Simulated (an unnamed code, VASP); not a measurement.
# HfO2 in two plane-wave programs

Wanted: the spread between two codes on one cell, functional and k mesh. The cell is taken from a series of runs on this material, whose earlier steps may have relaxed, scaled, displaced or heated it; both programs get it as it stands.

Calculated with the unnamed code; plane waves, with VASP 6.6.1 beside it; PBE.

**1. Starting point**

The cell holds 3 atoms: 1 Hf and 2 O. Its edges and angles: a = 3.118 Å, b = 3.165 Å, c = 28.700 Å, α = 90.0°, β = 90.0°, γ = 119.5°. Vacuum lies along c.

Structure file:

```cif
data_structure
_symmetry_space_group_name_H-M 'P 1'
_symmetry_Int_Tables_number 1
_cell_length_a 3.1181
_cell_length_b 3.1650
_cell_length_c 28.7000
_cell_angle_alpha 90.000
_cell_angle_beta 90.000
_cell_angle_gamma 119.511
_cell_volume 246.49
loop_
_atom_site_label
_atom_site_type_symbol
_atom_site_fract_x
_atom_site_fract_y
_atom_site_fract_z
_atom_site_occupancy
Hf1 Hf 0.33349 0.66697 0.34843 1
O2 O 0.66659 0.33318 0.38888 1
O3 O 0.66659 0.33318 0.30798 1
```

**2. VASP: zone-centre phonons, PBE, pair 1**

Second derivatives magnify differences that forces hide, and they need a tight electronic threshold.

Lines of VASP's logs that name or quote its potential files are left out.

Input file INCAR:

```
SYSTEM = HfO2
PREC = Accurate
ENCUT = 600
EDIFF = 1E-08
NELM = 120
ISMEAR = 0
SIGMA = 0.01
LREAL = .FALSE.
ALGO = Normal
GGA = PE
NBANDS = 17
LASPH = .TRUE.
LORBIT = 11
LWAVE = .FALSE.
LCHARG = .FALSE.
ISIF = 2
LDIPOL = .TRUE.
IDIPOL = 3
DIPOL = 0.5 0.5 0.348
LVHAR = .TRUE.
IBRION = 8
GGA_COMPAT = .FALSE.
EFERMI = MIDGAP
NELMDL = -8
KPAR = 2
```

Input file POSCAR:

```
HfO2
1.0
    3.1181450886      0.0000000000      0.0000000000
   -1.5590725443      2.7544007166      0.0000000000
    0.0000000000      0.0000000000     28.7000000000
Hf O
1 2
Direct
    0.3334853153      0.6669706305      0.3484320557
    0.6665906758      0.3331813514      0.3888802902
    0.6665906758      0.3331813514      0.3079838211
```

Input file KPOINTS:

```
Automatic mesh
0
Gamma
12 12 1
0 0 0
```

Potentials, in the order of the species: Hf_pv and O (PBE family, release 64).

Command:

```
$ mpirun -np 2 vasp_std
```

Numbers of over 12 decimals in the logs are rounded to 6 here.

The log of the run:

```text
[banner, memory and clock lines left out]
running    2 mpi-ranks, on    1 nodes
 distrk:  each k-point on    1 cores,    2 groups
 distr:  one band on    1 cores,    1 groups

 POSCAR found type information on POSCAR HfO
 POSCAR found :  2 types and       3 ions
 LDA part: xc-table for (Slater+PW92), standard interpolation
 POSCAR, INCAR and KPOINTS ok, starting setup
 FFT: planning ... GRIDC
 FFT: planning ... GRID_SOFT
 FFT: planning ... GRID
 WAVECAR not read
 entering main loop
       N       E                     dE             d eps       ncg     rms          rms(c)
DAV:   1     0.150609435813E+03    0.15061E+03   -0.10780E+04  1806   0.107E+03
DAV:   2    -0.124121986786E+02   -0.16302E+03   -0.15607E+03  2025   0.222E+02
DAV:   3    -0.334618546106E+02   -0.21050E+02   -0.20982E+02  1802   0.842E+01
DAV:   4    -0.338053340882E+02   -0.34348E+00   -0.34247E+00  2282   0.120E+01
DAV:   5    -0.338087586349E+02   -0.34245E-02   -0.34202E-02  1974   0.111E+00
DAV:   6    -0.338088425688E+02   -0.83934E-04   -0.83902E-04  2168   0.165E-01
DAV:   7    -0.338088456320E+02   -0.30632E-05   -0.30617E-05  2068   0.289E-02
DAV:   8    -0.338088457624E+02   -0.13036E-06   -0.13029E-06  2179   0.579E-03    0.471E+01
DAV:   9    -0.284024085913E+02    0.54064E+01   -0.27048E+01  1636   0.351E+01    0.448E+01
DAV:  10    -0.281812717225E+02    0.22114E+00   -0.17337E+00  1792   0.935E+00    0.325E+01
DAV:  11    -0.281455138463E+02    0.35758E-01   -0.42436E-01  1823   0.583E+00    0.950E+00
DAV:  12    -0.281195613888E+02    0.25952E-01   -0.53135E-02  1664   0.186E+00    0.131E+00
DAV:  13    -0.281195926824E+02   -0.31294E-04   -0.41714E-03  2146   0.458E-01    0.573E-01
DAV:  14    -0.281195641452E+02    0.28537E-04   -0.14202E-04  1964   0.845E-02    0.266E-01
[...]
DAV:  22    -0.281198662478E+02   -0.78473E-05   -0.24785E-07  1939   0.129E-03    0.713E-04
DAV:  23    -0.281198717815E+02   -0.55337E-05   -0.22497E-07  1903   0.110E-03    0.264E-04
DAV:  24    -0.281198736096E+02   -0.18281E-05   -0.34863E-08  1845   0.436E-04    0.214E-04
DAV:  25    -0.281198741132E+02   -0.50360E-06   -0.45667E-09  1692   0.197E-04    0.148E-04
DAV:  26    -0.281198744666E+02   -0.35344E-06   -0.40289E-09  1640   0.178E-04    0.124E-04
DAV:  27    -0.281198744975E+02   -0.30820E-07    0.30044E-10  1493   0.559E-05    0.145E-05
DAV:  28    -0.281198745142E+02   -0.16715E-07    0.34299E-10  1010   0.378E-05    0.207E-05
DAV:  29    -0.281198745237E+02   -0.94853E-08    0.40845E-10  1091   0.277E-05
   1 F= -.28119875E+02 E0= -.28119875E+02  d E =0.000000E+00
 Linear response reoptimize wavefunctions to high precision
DAV:   1    -0.281198745274E+02   -0.37357E-08    0.42960E-10  1456   0.179E-05
DAV:   2    -0.281198745274E+02   -0.10914E-10    0.43107E-10   955   0.291E-06
 Linear response DOF=           6
 Linear response progress:
  Degree of freedom:   1/  6
       N       E                     dE             d eps       ncg     rms          rms(c)
RMM:   1    -0.217290547782E+00   -0.21729E+00    0.27863E+00  2936   0.103E+01
RMM:   2    -0.211291257175E+00    0.59993E-02   -0.29935E-02  3906   0.118E+00    0.102E+00
RMM:   3    -0.210510439475E+00    0.78082E-03   -0.99013E-04  4705   0.180E-01    0.579E-01
RMM:   4    -0.209720296569E+00    0.79014E-03   -0.21925E-04  5255   0.984E-02    0.188E-01
RMM:   5    -0.209460437587E+00    0.25986E-03   -0.33472E-05  5332   0.336E-02    0.238E-02
RMM:   6    -0.209478228346E+00   -0.17791E-04   -0.85793E-06  5245   0.117E-02    0.216E-02
RMM:   7    -0.209476054027E+00    0.21743E-05    0.60811E-07  5787   0.311E-03    0.201E-02
RMM:   8    -0.209464876616E+00    0.11177E-04    0.84892E-08  5139   0.236E-03    0.891E-03
RMM:   9    -0.209466372336E+00   -0.14957E-05   -0.23333E-06  5355   0.871E-04    0.343E-03
RMM:  10    -0.209466116958E+00    0.25538E-06   -0.67170E-07  5857   0.312E-04    0.120E-03
RMM:  11    -0.209466049839E+00    0.67119E-07   -0.24458E-07  5506   0.125E-04    0.965E-05
RMM:  12    -0.209466112534E+00   -0.62695E-07   -0.23241E-07  5824   0.606E-05    0.175E-04
RMM:  13    -0.209466157518E+00   -0.44984E-07   -0.13602E-07  5704   0.341E-05    0.200E-05
RMM:  14    -0.209466175638E+00   -0.18120E-07   -0.51963E-08  5455   0.224E-05    0.393E-05
RMM:  15    -0.209466178400E+00   -0.27619E-08   -0.39355E-08  4796   0.172E-05    0.129E-05
[...]
RMM:   6    -0.210871142893E+00   -0.10280E-04   -0.86040E-06  3008   0.119E-02    0.203E-02
RMM:   7    -0.210872135137E+00   -0.99224E-06   -0.30882E-05  3369   0.318E-03    0.179E-02
RMM:   8    -0.210862262056E+00    0.98731E-05    0.40437E-06  3010   0.158E-03    0.485E-03
RMM:   9    -0.210859044003E+00    0.32181E-05   -0.19052E-06  3108   0.929E-04    0.300E-03
RMM:  10    -0.210859560117E+00   -0.51611E-06   -0.86812E-07  3122   0.310E-04    0.112E-03
RMM:  11    -0.210859657842E+00   -0.97724E-07   -0.54637E-07  3370   0.124E-04    0.405E-04
RMM:  12    -0.210859574546E+00    0.83296E-07   -0.28495E-07  3015   0.913E-05    0.383E-05
RMM:  13    -0.210859585038E+00   -0.10492E-07   -0.23130E-07  3339   0.381E-05    0.526E-05
RMM:  14    -0.210859598943E+00   -0.13905E-07   -0.12922E-07  2986   0.362E-05    0.203E-05
RMM:  15    -0.210859623040E+00   -0.24097E-07   -0.14585E-07  2953   0.292E-05    0.205E-05
[...]
RMM:  23    -0.285757193416E+00   -0.85612E-07    0.17789E-07  2784   0.198E-05    0.239E-06
RMM:  24    -0.285757299252E+00   -0.10584E-06    0.45109E-08  2829   0.189E-05    0.119E-06
RMM:  25    -0.285757339350E+00   -0.40098E-07   -0.69941E-08  2783   0.156E-05    0.119E-06
RMM:  26    -0.285757382641E+00   -0.43292E-07    0.58461E-08  2625   0.156E-05    0.532E-07
RMM:  27    -0.285757386590E+00   -0.39484E-08   -0.56598E-08  2263   0.145E-05    0.569E-07
 first order change of Fermi-energy   0.87183E-01
 force on displaced ion       1 direction 3 :  -0.000  -0.005 -32.549
 Linear response progress:
  Degree of freedom:   4/  6
       N       E                     dE             d eps       ncg     rms          rms(c)
RMM:   1    -0.360666388166E+00   -0.36067E+00    0.30447E-01  5774   0.382E+00
RMM:   2    -0.357487901712E+00    0.31785E-02   -0.84735E-03  3837   0.624E-01    0.585E-01
RMM:   3    -0.358776167750E+00   -0.12883E-02   -0.73147E-04  3833   0.178E-01    0.352E-01
RMM:   4    -0.361127838622E+00   -0.23517E-02   -0.68546E-04  3758   0.181E-01    0.299E-02
RMM:   5    -0.360800607654E+00    0.32723E-03   -0.42020E-05  4150   0.360E-02    0.203E-02
RMM:   6    -0.360688974557E+00    0.11163E-03   -0.36288E-06  4297   0.127E-02    0.104E-02
RMM:   7    -0.360694134242E+00   -0.51597E-05   -0.46557E-07  4456   0.350E-03    0.625E-03
RMM:   8    -0.360693275228E+00    0.85901E-06   -0.12885E-07  4749   0.105E-03    0.412E-03
RMM:   9    -0.360695503017E+00   -0.22278E-05    0.23370E-08  4618   0.586E-04    0.209E-03
RMM:  10    -0.360697521183E+00   -0.20182E-05    0.97360E-08  4488   0.573E-04    0.266E-04
RMM:  11    -0.360696693516E+00    0.82767E-06    0.23713E-07  4530   0.131E-04    0.659E-05
RMM:  12    -0.360696770357E+00   -0.76841E-07    0.15112E-07  4945   0.543E-05    0.337E-05
RMM:  13    -0.360696803928E+00   -0.33571E-07    0.74608E-08  4956   0.319E-05    0.229E-05
RMM:  14    -0.360696858503E+00   -0.54575E-07    0.31904E-08  4602   0.317E-05    0.655E-06
RMM:  15    -0.360696846600E+00    0.11903E-07    0.47184E-08  4432   0.277E-05    0.153E-06
RMM:  16    -0.360696845033E+00    0.15672E-08    0.32727E-08  3563   0.268E-05    0.780E-07
 first order change of Fermi-energy   0.29659E-04
 force on displaced ion       2 direction 1 :  -1.612   0.050  -0.004
 Linear response progress:
  Degree of freedom:   5/  6
       N       E                     dE             d eps       ncg     rms          rms(c)
RMM:   1    -0.361564400624E+00   -0.36156E+00    0.30061E-01  3325   0.382E+00
RMM:   2    -0.357785727641E+00    0.37787E-02   -0.85074E-03  2210   0.623E-01    0.581E-01
RMM:   3    -0.359061943283E+00   -0.12762E-02   -0.77776E-04  2243   0.180E-01    0.350E-01
RMM:   4    -0.361400705623E+00   -0.23388E-02   -0.70918E-04  2167   0.183E-01    0.303E-02
RMM:   5    -0.361061226756E+00    0.33948E-03   -0.44726E-05  2445   0.372E-02    0.212E-02
RMM:   6    -0.360955776318E+00    0.10545E-03   -0.50525E-06  2548   0.135E-02    0.122E-02
RMM:   7    -0.360942617517E+00    0.13159E-04   -0.44885E-07  2699   0.346E-03    0.107E-02
RMM:   8    -0.360952663665E+00   -0.10046E-04   -0.14569E-07  2539   0.226E-03    0.379E-03
RMM:   9    -0.360951324894E+00    0.13388E-05   -0.28113E-08  2541   0.137E-03    0.542E-04
RMM:  10    -0.360954079702E+00   -0.27548E-05    0.15700E-09  2694   0.328E-04    0.456E-04
RMM:  11    -0.360954497572E+00   -0.41787E-06    0.23824E-09  2588   0.184E-04    0.753E-05
RMM:  12    -0.360954402619E+00    0.94953E-07    0.42341E-09  2696   0.535E-05    0.286E-05
RMM:  13    -0.360954448585E+00   -0.45966E-07    0.13369E-08  2743   0.394E-05    0.141E-05
RMM:  14    -0.360954478771E+00   -0.30185E-07    0.41697E-08  2711   0.336E-05    0.722E-06
RMM:  15    -0.360954453570E+00    0.25201E-07    0.25458E-08  2654   0.293E-05    0.227E-06
RMM:  16    -0.360954459962E+00   -0.63920E-08    0.15879E-08  2772   0.363E-05    0.650E-06
 first order change of Fermi-energy  -0.49388E+00
 force on displaced ion       2 direction 2 :  -0.000  -1.473   0.343
 Linear response progress:
  Degree of freedom:   6/  6
       N       E                     dE             d eps       ncg     rms          rms(c)
RMM:   1    -0.415326255026E+00   -0.41533E+00    0.23179E-01  3554   0.400E+00
RMM:   2    -0.389551453415E+00    0.25775E-01   -0.12539E-02  2381   0.768E-01    0.713E-01
RMM:   3    -0.389967852034E+00   -0.41640E-03   -0.71350E-03  2210   0.456E-01    0.464E-01
[... 6 lines left out ...]
RMM:  10    -0.390455913381E+00   -0.18592E-04   -0.62293E-07  2709   0.245E-03    0.865E-04
RMM:  11    -0.390464491500E+00   -0.85781E-05   -0.26109E-07  2747   0.139E-03    0.802E-04
RMM:  12    -0.390467516823E+00   -0.30253E-05   -0.35828E-07  2784   0.167E-03    0.651E-04
RMM:  13    -0.390465112387E+00    0.24044E-05    0.40077E-07  2829   0.773E-04    0.475E-04
RMM:  14    -0.390461995706E+00    0.31167E-05    0.10879E-06  2813   0.397E-04    0.173E-04
RMM:  15    -0.390460262652E+00    0.17331E-05    0.63031E-07  2805   0.194E-04    0.447E-05
RMM:  16    -0.390458478404E+00    0.17842E-05    0.28365E-07  2795   0.165E-04    0.466E-05
RMM:  17    -0.390457834246E+00    0.64416E-06    0.35885E-07  2757   0.884E-05    0.406E-05
RMM:  18    -0.390457335209E+00    0.49904E-06    0.26297E-07  2677   0.806E-05    0.469E-06
RMM:  19    -0.390457278021E+00    0.57188E-07    0.24704E-07  2665   0.472E-05    0.300E-06
RMM:  20    -0.390457251322E+00    0.26699E-07    0.21604E-07  2647   0.467E-05    0.550E-06
RMM:  21    -0.390457304859E+00   -0.53537E-07    0.16811E-08  2596   0.324E-05    0.947E-07
RMM:  22    -0.390457341548E+00   -0.36689E-07   -0.68097E-08  2545   0.240E-05    0.776E-07
RMM:  23    -0.390457377522E+00   -0.35974E-07   -0.57335E-08  2498   0.226E-05    0.210E-07
RMM:  24    -0.390457384088E+00   -0.65662E-08   -0.52665E-08  2302   0.197E-05    0.104E-07
 first order change of Fermi-energy  -0.24247E+01
 force on displaced ion       2 direction 3 :  -0.000   0.425 -18.850
 Linear response finished
```

Parts of OUTCAR (step 2):

```text
ion  position               nearest neighbor table
   1  0.333  0.667  0.348-   2 2.15   2 2.15   3 2.15   3 2.15   2 2.17   3 2.17
   2  0.667  0.333  0.389-   1 2.15   1 2.15   1 2.17
   3  0.667  0.333  0.308-   1 2.15   1 2.15   1 2.17

  LATTYP: Found a base centered orthorhombic cell.
 ALAT       =     3.1181450886
 B/A-ratio  =     1.7666918237
 C/A-ratio  =     9.2041900503

 Subroutine GETGRP returns: Found  4 space group operations
 (whereof  2 operations were pure point group operations)

The static configuration has the point symmetry C_1h.
 The point group associated with its full space group is C_2v.

 Found     43 irreducible k-points:

   k-points           NKPTS =     43   k-points in BZ     NKDIM =     43   number of bands    NBANDS=     17

   dimension x,y,z NGX =    28 NGY =   28 NGZ =  240
   dimension x,y,z NGXF=    56 NGYF=   56 NGZF=  480

   ENCUT  =  600.0 eV  44.10 Ry    6.64 a.u.   6.23  6.32 57.32*2*pi/ulx,y,z

   NELECT =      22.0000    total number of electrons

 k-points in reciprocal lattice and weights: Automatic mesh
   0.00000000  0.00000000  0.00000000       0.007
   0.08333333  0.00000000  0.00000000       0.028
   0.16666667  0.00000000  0.00000000       0.028
   0.25000000  0.00000000  0.00000000       0.028
   0.33333333  0.00000000  0.00000000       0.028
   0.41666667 -0.00000000  0.00000000       0.028
   0.50000000  0.00000000  0.00000000       0.014
   0.00000000  0.08333333  0.00000000       0.014
   0.08333333  0.08333333  0.00000000       0.028
[...]
0.16666667  0.41666667  0.00000000       0.014
   0.00000000  0.50000000  0.00000000       0.007

 dipolmoment           0.000000      0.000000     -0.000000 electrons x Angstroem

 average (electrostatic) potential at core
       1 -48.1994       2 -80.2583       3 -80.2583

  Total       -1.3386698     -2.2793356     -0.4349583      0.0000000      0.0000000      0.0000000
  in kB       -8.7011911    -14.8154045     -2.8271759      0.0000000      0.0000000      0.0000000
  external PRESSURE =      -8.7812571 kB  Pullay stress =       0.0000000 kB

  energy-cutoff  :      600.00
  volume of cell :      246.49
      direct lattice vectors                 reciprocal lattice vectors
     3.118145089  0.000000000  0.000000000     0.320703486  0.181527690  0.000000000
    -1.559072544  2.754400717  0.000000000     0.000000000  0.363055380  0.000000000
     0.000000000  0.000000000 28.700000000     0.000000000  0.000000000  0.034843206

 POSITION                                       TOTAL-FORCE (eV/Angst)
 -----------------------------------------------------------------------------------
      0.00000      1.83710     10.00000        -0.000000     -0.008384      0.000000
      1.55907      0.91771     11.16086         0.000000      0.004192     -0.151652
      1.55907      0.91771      8.83914         0.000000      0.004192      0.151652
 -----------------------------------------------------------------------------------
    total drift:                               -0.000000     -0.000041     -0.000119

 Eigenvectors and eigenvalues of the dynamical matrix
 ----------------------------------------------------

   1 f  =   20.374380 THz   128.016007 2PiTHz  679.616176 cm-1    84.261629 meV
             X         Y         Z           dx          dy          dz
      0.000000  1.837104 10.000000     0.000000   -0.006578    0.000000
      1.559073  0.917715 11.160864    -0.000000    0.010733   -0.707010
      1.559073  0.917715  8.839136    -0.000000    0.010733    0.707010

   2 f  =   14.397010 THz    90.459081 2PiTHz  480.232560 cm-1    59.541222 meV
             X         Y         Z           dx          dy          dz
      0.000000  1.837104 10.000000     0.000000   -0.000000    0.470284
      1.559073  0.917715 11.160864    -0.000000    0.020432   -0.623698
      1.559073  0.917715  8.839136    -0.000000   -0.020432   -0.623698

   3 f  =   10.340835 THz    64.973383 2PiTHz  344.933128 cm-1    42.766238 meV
             X         Y         Z           dx          dy          dz
      0.000000  1.837104 10.000000     0.389693   -0.000000   -0.000000
      1.559073  0.917715 11.160864    -0.651206    0.000000    0.000000
      1.559073  0.917715  8.839136    -0.651206    0.000000   -0.000000

   4 f  =   10.194762 THz    64.055581 2PiTHz  340.060666 cm-1    42.162130 meV
             X         Y         Z           dx          dy          dz
      0.000000  1.837104 10.000000     0.000000    0.389651    0.000000
      1.559073  0.917715 11.160864    -0.000000   -0.651114   -0.011697
      1.559073  0.917715  8.839136    -0.000000   -0.651114    0.011697

   5 f/i=    0.002384 THz     0.014977 2PiTHz    0.079510 cm-1     0.009858 meV
             X         Y         Z           dx          dy          dz
      0.000000  1.837104 10.000000     0.920945   -0.000000   -0.000000
      1.559073  0.917715 11.160864     0.275555   -0.000000    0.000000
      1.559073  0.917715  8.839136     0.275555   -0.000000   -0.000000

   6 f/i=    0.003607 THz     0.022662 2PiTHz    0.120311 cm-1     0.014917 meV
             X         Y         Z           dx          dy          dz
      0.000000  1.837104 10.000000    -0.000000   -0.920939   -0.000000
      1.559073  0.917715 11.160864    -0.000000   -0.275564    0.000101
      1.559073  0.917715  8.839136    -0.000000   -0.275564   -0.000101

   7 f/i=    1.274545 THz     8.008202 2PiTHz   42.514242 cm-1     5.271092 meV
             X         Y         Z           dx          dy          dz
      0.000000  1.837104 10.000000    -0.000000    0.000000   -0.882394
      1.559073  0.917715 11.160864    -0.000000    0.022595   -0.331934
      1.559073  0.917715  8.839136    -0.000000   -0.022595   -0.331934

   8 f/i=    6.437865 THz    40.450297 2PiTHz  214.744053 cm-1    26.624857 meV
             X         Y         Z           dx          dy          dz
      0.000000  1.837104 10.000000     0.000000    0.000000    0.000000
      1.559073  0.917715 11.160864    -0.707107   -0.000000   -0.000000
      1.559073  0.917715  8.839136     0.707107    0.000000   -0.000000

   9 f/i=    6.592259 THz    41.420383 2PiTHz  219.894079 cm-1    27.263379 meV
             X         Y         Z           dx          dy          dz
      0.000000  1.837104 10.000000    -0.000000    0.000000   -0.014621
      1.559073  0.917715 11.160864     0.000000   -0.706450   -0.028656
      1.559073  0.917715  8.839136    -0.000000    0.706450   -0.028656

 ELASTIC MODULI CONTR FROM IONIC RELAXATION (kBar)
 Direction    XX          YY          ZZ          XY          YZ          ZX
 --------------------------------------------------------------------------------
 XX         -15.7216    -15.5610    -86.9096      0.0000     -0.0000     -0.0000
 YY         -15.5610    -16.6539    -83.8916      0.0000     -0.0000     -0.0000
 ZZ         -86.9096    -83.8916   -484.0643      0.0000     -0.0000     -0.0000
 XY           0.0000      0.0000      0.0000     -0.8914     -0.0000      0.0000
 YZ          -0.0000     -0.0000     -0.0000     -0.0000     -0.1651      0.0000
 ZX          -0.0000     -0.0000     -0.0000      0.0000      0.0000      0.0000
 --------------------------------------------------------------------------------

 vacuum level on the upper side and lower side of the slab         1.641         1.641
```

The gap is read on the k-mesh alone, so it is an upper bound where the band edges lie off the mesh. Energies printed during the response cycles are not total energies of the cell. Harder data sets than Hf_pv exist (the GW ones), and pressures, volumes and forces can shift noticeably with them.

**Correction: the dipole correction in a response run**

The input of VASP's phonon run in step 2 combines linear response (IBRION = 8) with the dipole correction (LDIPOL). VASP doesn't warn of that, but in this version the combination can spoil the modes that move atoms along the normal. The modes show it: a free slab can be moved in any direction at no cost, so three of them must be zero, yet only two lie within 10 cm⁻¹ of zero.

The rerun leaves the dipole correction out. Changes to INCAR:

```diff
-LDIPOL = .TRUE.
-IDIPOL = 3
-DIPOL = 0.5 0.5 0.348
-LVHAR = .TRUE.
-KPAR = 2
+KPAR = 8
```

KPAR shares the k points among the ranks. The runs of the test:

| run | LDIPOL |
| --- | --- |
| first run | on |
| rerun | off |
| finite displacements | on |

The modes in cm⁻¹, with imaginary ones negative and each column sorted, so that a row need not be the same vibration throughout:

| no. | first run | rerun | finite displacements |
| --- | --- | --- | --- |
| 1 | -219.9 | -219.6 | -219.6 |
| 2 | -214.7 | -214.7 | -215.3 |
| 3 | -42.5 | -0.1 | -0.1 |
| 4 | -0.1 | -0.1 | -0.1 |
| 5 | -0.1 | 0.1 | 0.1 |
| 6 | 340.1 | 340.1 | 340.0 |
| 7 | 344.9 | 344.9 | 344.9 |
| 8 | 480.2 | 518.0 | 523.6 |
| 9 | 679.6 | 679.0 | 679.1 |

Finite displacements (IBRION = 6) are an independent check, and do work with the dipole correction. Row by row, the rerun and that check differ by at most 5.7 cm⁻¹. Differences are taken before rounding. The first run was on 2 MPI ranks of Intel Xeon Platinum 8488C (Sapphire Rapids), shared host. The new runs used another build of VASP 6.6.1, on 8 MPI ranks of AMD EPYC (Zen 5) in a virtual machine, shared host.

Row by row, the first run and the rerun differ most at no. 3 (-42.5 against -0.1 cm⁻¹) and no. 8 (480.2 against 518.0 cm⁻¹). These values supersede the first ones. Other numbers and conclusions above still rest on the first settings, and may be off too.

[end of part 1 of 2]

[Lines on the potential files, build, host, timing and source positions are cut from VASP's logs without a mark.]

[Logs are printed without paths, hosts, clocks, repeated set-up lines and the standing remarks that a program may print on its own settings, such as how far it seeks lower states.]

[Hosts, paths, dates, database ids (printed as entryN), source tags and the programs' standing remarks are cut or masked in the printed files.]

[VASP runs that did not converge can be left out without a line of their own.]
